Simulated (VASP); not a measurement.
Nb2SnSe: relaxation of cell and atoms with PBE

Crystal: Nb2SnSe.

```
Nb Sn Se
1.0
     3.43838    0.00822   -0.05628
    -3.42414    5.92294    0.08978
    -0.12941    0.04448    7.74363
Nb Sn Se
4 2 2
Direct
  0.65598 0.14611 0.73180
  0.57036 0.64609 0.71601
  0.67260 0.16453 0.28026
  0.65493 0.65075 0.29013
  0.97977 0.98723 0.99254
  0.00921 0.48888 0.01175
  0.34725 0.31112 0.49963
  0.29586 0.81317 0.47932
```

The cell was built by a generator and needn't be a form met in nature.

```
Program                : VASP 6.6.1
Task                   : relaxation of cell and atoms
Functional             : PBE
Potentials or basis    : VASP PAW PBE potentials, release 64 (Nb_sv, Sn_d, Se)
Cutoff                 : 520 eV
k mesh                 : 8 × 8 × 3
Occupations            : gaussian, width 0.15 eV
Spin                   : no spin polarisation
Further INCAR settings : PREC = Normal; LREAL = Auto; ALGO = Fast; EDIFF = 1e-05; ISYM = 0; IBRION = 2; EDIFFG = -0.03; NSW = 110; ISIF = 3
```

The relaxed volume is 19.31 Å³/atom, the relaxed cell is a = 3.376 Å, b = 6.772 Å, c = 7.796 Å, α = 89.99°, β = 90.00°, γ = 119.88° and the space group after relaxing (to 0.05 Å) is P-6m2 (No. 187). The energy gained by relaxing is 108.5 meV/atom and the ionic steps are 26. The pressure after relaxing is -0.2 GPa and the largest force after relaxing is 0.024 eV/Å. The band gap on the k mesh is none (metal or under the smearing width).

Forces in eV/Å, atoms in the order of the input:
```
Nb   0.003 -0.004  0.012
Nb   0.017  0.004 -0.007
Nb   0.010 -0.002  0.004
Nb   0.006 -0.008  0.015
Sn   0.001 -0.006  0.000
Sn  -0.019  0.013  0.004
Se  -0.013  0.001 -0.010
Se  -0.004  0.001 -0.018
```

Step by step:
```
step  energy change (eV)  largest force (eV/Å)  pressure (GPa)  volume (Å³)
   1              0.0000                2.5515            0.41       157.87
   2             -0.5675                0.9706           -2.83       158.83
   3             -0.5832                1.0299           -2.72       158.75
   4             -0.7381                0.8436            3.05       151.54
   5             -0.7436                0.9158            2.18       152.50
   6             -0.8226                0.3253           -0.34       154.68
   7             -0.8261                0.3860           -0.20       154.54
   8             -0.8516                0.1790           -0.17       154.37
   9             -0.8540                0.1925           -0.15       154.32
  10             -0.8608                0.0882            0.29       153.87
  11             -0.8612                0.0925            0.34       153.80
  12             -0.8613                0.1107            0.50       153.66
  13             -0.8614                0.0993            0.39       153.73
  14             -0.8638                0.1066           -0.34       154.59
  15             -0.8639                0.0958           -0.22       154.44
  16             -0.8656                0.0951            0.00       154.21
  17             -0.8658                0.0954            0.07       154.16
  18             -0.8669                0.0632            0.01       154.27
  19             -0.8672                0.0459           -0.03       154.31
  20             -0.8673                0.0502           -0.08       154.41
  21             -0.8673                0.0558           -0.08       154.36
  22             -0.8678                0.0366            0.09       154.19
  23             -0.8679                0.0378            0.05       154.21
  24             -0.8679                0.0359            0.07       154.19
  25             -0.8679                0.0391            0.12       154.20
  26             -0.8679                0.0238           -0.20       154.51
```

Final structure:
```
CELL_PARAMETERS angstrom
3.37558 0.00001 0.00077
-3.37408 5.87137 -0.00003
-0.00135 0.00010 7.79602
ATOMIC_POSITIONS crystal
Nb 0.64865 0.15106 0.72463
Nb 0.64713 0.65082 0.72503
Nb 0.64823 0.15091 0.27562
Nb 0.64789 0.65126 0.27535
Sn 0.98167 0.98383 0.00012
Sn 0.98102 0.48322 0.00017
Se 0.31626 0.31851 0.50012
Se 0.31511 0.81828 0.50040
```

Levels at points of the mesh, in eV from the Fermi level:
```
           k point  band 44  band 45  band 46  band 47  band 48  band 49
(0.00, 0.00, 0.00)    -0.45    -0.03     0.01     0.22     0.45     0.93
(0.50, 0.00, 0.00)    -1.94     0.42     0.43     0.87     0.88     1.20
(0.00, 0.50, 0.00)    -0.93     0.15     0.16     0.46     0.46     0.63
(0.50, 0.50, 0.00)    -1.16    -0.28    -0.27     0.04     0.06     0.85
```

Run time: 49 min on 4 MPI ranks on AMD EPYC 9R45 (Zen 5), with other jobs on the host, peak memory 0.55 GiB a rank.

The run was launched with:

```sh
cat potpaw_PBE.64/Nb_sv/POTCAR potpaw_PBE.64/Sn_d/POTCAR potpaw_PBE.64/Se/POTCAR > POTCAR
mpirun -np 4 vasp_std > vasp.out
```

A second look at the settings:

The output of the VASP run above holds a warning:

```
You have a (more or less) 'small supercell' and for smaller cells
it is recommended to use the reciprocal-space projection scheme!
The real-space optimization is not efficient for small cells and it
is also less accurate ...
Therefore, set LREAL=.FALSE. in the INCAR file.
```

LREAL = Auto evaluates the projectors on a real-space grid. That approximation is meant to save time in large cells, and LREAL = .FALSE. avoids its error.

So the calculation was run again with this line in the INCAR, all else as before:

```
LREAL = .FALSE.
```

The warning no longer appears.

|  | first run | second run |
| --- | --- | --- |
| relaxed volume per atom (Å³) | 19.31 | 19.29 |
| relaxed length of the first cell vector (Å) | 3.376 | 3.374 |
| relaxed length of the second cell vector (Å) | 6.772 | 6.769 |
| relaxed length of the third cell vector (Å) | 7.796 | 7.796 |

Here the values hardly move, which could only be known by checking.

Both runs used VASP 6.6.1, the later one in a build with local bug fixes. The second took 7.5 h on one core of an Intel Xeon Platinum 8375C, on a shared host.
